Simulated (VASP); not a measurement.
Si5S:

```xyz
6
Lattice="2.9989 0.0000 0.0000 -1.4995 2.5972 0.0000 0.0000 0.0000 15.3933" Properties=species:S:1:pos:R:3 pbc="T T T"
Si    1.4995    0.8657   12.5983
Si    0.0000    1.7314   10.1568
Si    1.4995    0.8657    7.6967
Si    0.0000    1.7314    5.2365
Si    1.4995    0.8657    2.7950
S     0.0000    1.7314    0.0000
```

The cell was generated, and may not be a known phase.

| Item | Value |
| --- | --- |
| Program | VASP 6.6.1 |
| Task | relaxation of cell and atoms |
| Functional | PBE |
| Potentials or basis | VASP PAW PBE potentials, release 64 (Si, S) |
| Cutoff | 600 eV |
| k mesh | 6 × 6 × 1 |
| Occupations | gaussian, width 0.1 eV |
| Spin | no spin polarisation |

At the start: pressure -12.3 GPa; volume 19.98 Å³/atom.

Problem. How do energy, volume and symmetry change on relaxing?

Solution. Over 32 steps the energy falls by 267.8 meV/atom and the volume is 14.42 Å³/atom (-27.8 %); space group P-6m2 (No. 187, to 0.1 Å) before and after.

The path:
```
step  energy change (eV)  largest force (eV/Å)  pressure (GPa)  volume (Å³)
   1              0.0000                0.1749          -12.30       119.89
   2             -1.4365                0.1348           -4.47        95.21
   3             -1.5320                0.1411           -0.64        89.52
   4             -1.5334                0.1498            0.11        88.66
   5             -1.5367                0.1291            0.08        88.60
   6             -1.5367                0.1259            0.08        88.59
   7             -1.5390                0.0786            0.02        88.67
   8             -1.5402                0.0763           -0.05        88.77
   9             -1.5410                0.0788           -0.04        88.72
  10             -1.5430                0.0899           -0.01        88.56
  11             -1.5473                0.1355            0.14        88.23
  12             -1.5470                0.0794            0.54        87.58
  13             -1.5511                0.1273            0.30        87.99
  14             -1.5510                0.0797            0.42        87.78
  15             -1.5516                0.1065            0.36        87.89
  16             -1.5519                0.1044            0.35        87.89
  17             -1.5868                0.1476           -0.75        87.90
  18             -1.5892                0.1323           -0.82        87.90
  19             -1.5925                0.0975           -0.97        87.91
  20             -1.5911                0.1189           -1.12        87.94
  21             -1.5935                0.1024           -1.05        87.92
  22             -1.5948                0.1077           -1.02        87.85
  23             -1.5972                0.1226           -0.85        87.66
  24             -1.5972                0.1259           -0.80        87.61
  25             -1.5983                0.1261           -0.74        87.55
  26             -1.6008                0.1259           -0.54        87.34
  27             -1.6036                0.1239           -0.12        86.94
  28             -1.6037                0.1226            0.03        86.80
  29             -1.6046                0.1059            0.05        86.76
  30             -1.6063                0.0636            0.13        86.64
  31             -1.6060                0.0414            0.33        86.39
  32             -1.6068                0.0296            0.22        86.52
```

Final structure:
```
CELL_PARAMETERS angstrom
2.68889 0.00000 0.00000
-1.34444 2.32865 0.00000
0.00000 0.00000 13.81859
ATOMIC_POSITIONS crystal
Si 0.66667 0.33333 0.82804
Si 0.33333 0.66667 0.66961
Si 0.66667 0.33333 0.50000
Si 0.33333 0.66667 0.33039
Si 0.66667 0.33333 0.17196
S 0.33333 0.66667 0.00000
```

Caveat: the k points lie up to 0.45 Å⁻¹ apart in the final cell; the volume moved by over 15 % at a fixed basis, so the end points are rough; the highest band isn't always empty, so the run may have too few bands.

Run time: the PBE cell relaxation behind this (6 atoms in its input) took 6.8 min (wall time) on one MPI rank of Intel Xeon Platinum 8488C (Sapphire Rapids). Command: `mpirun -np 1 vasp_std > vasp.out`. The host was shared with other jobs.

Checking the settings:

The output of the VASP run above holds a warning:

```
Your highest band is occupied at some k-points! Unless you are
performing a calculation for an insulator or semiconductor, without
unoccupied bands, you have included TOO FEW BANDS!! Please increase
the parameter NBANDS in file INCAR to ensure that the highest band
is unoccupied at all k-points. It is always recommended to include
a few unoccupied bands to accelerate the convergence of
molecular-dynamics runs (even for insulators or semiconductors),
since the presence of unoccupied bands improves wavefunction
prediction and helps to suppress 'band-crossings'.
```

With 17 bands the highest one wasn't always empty. A run without an empty band can't tell whether further states should be occupied, and if they should, its results are off.

The run was repeated with this line in the INCAR, all else as before:

```
NBANDS = 24
```

The warning no longer appears.

|  | first run | second run |
| --- | --- | --- |
| energy per atom, σ → 0 (eV) | -4.5521 | -4.5619 |
| relaxed volume per atom (Å³) | 14.42 | 14.67 |
| relaxed length of the first cell vector (Å) | 2.689 | 2.674 |
| relaxed length of the third cell vector (Å) | 13.819 | 14.215 |

With the change the energy per atom falls by 0.0098 eV and the relaxed volume per atom grows by 0.25 Å³ (1.7 %). A relaxation stops anywhere within its force threshold, so in a soft cell part of that change may come from there. As far as this setting goes, the second run's values are the better ones. But the second run ends far from its input cell, whose plane waves it kept, so it should be relaxed again from there. The other settings and the input cell are as before, and weren't tested.

Both runs used VASP 6.6.1, the later one in a build with local bug fixes that don't change this comparison. The second took 216 s on one core of an Intel Xeon 6975P-C, on a shared host.
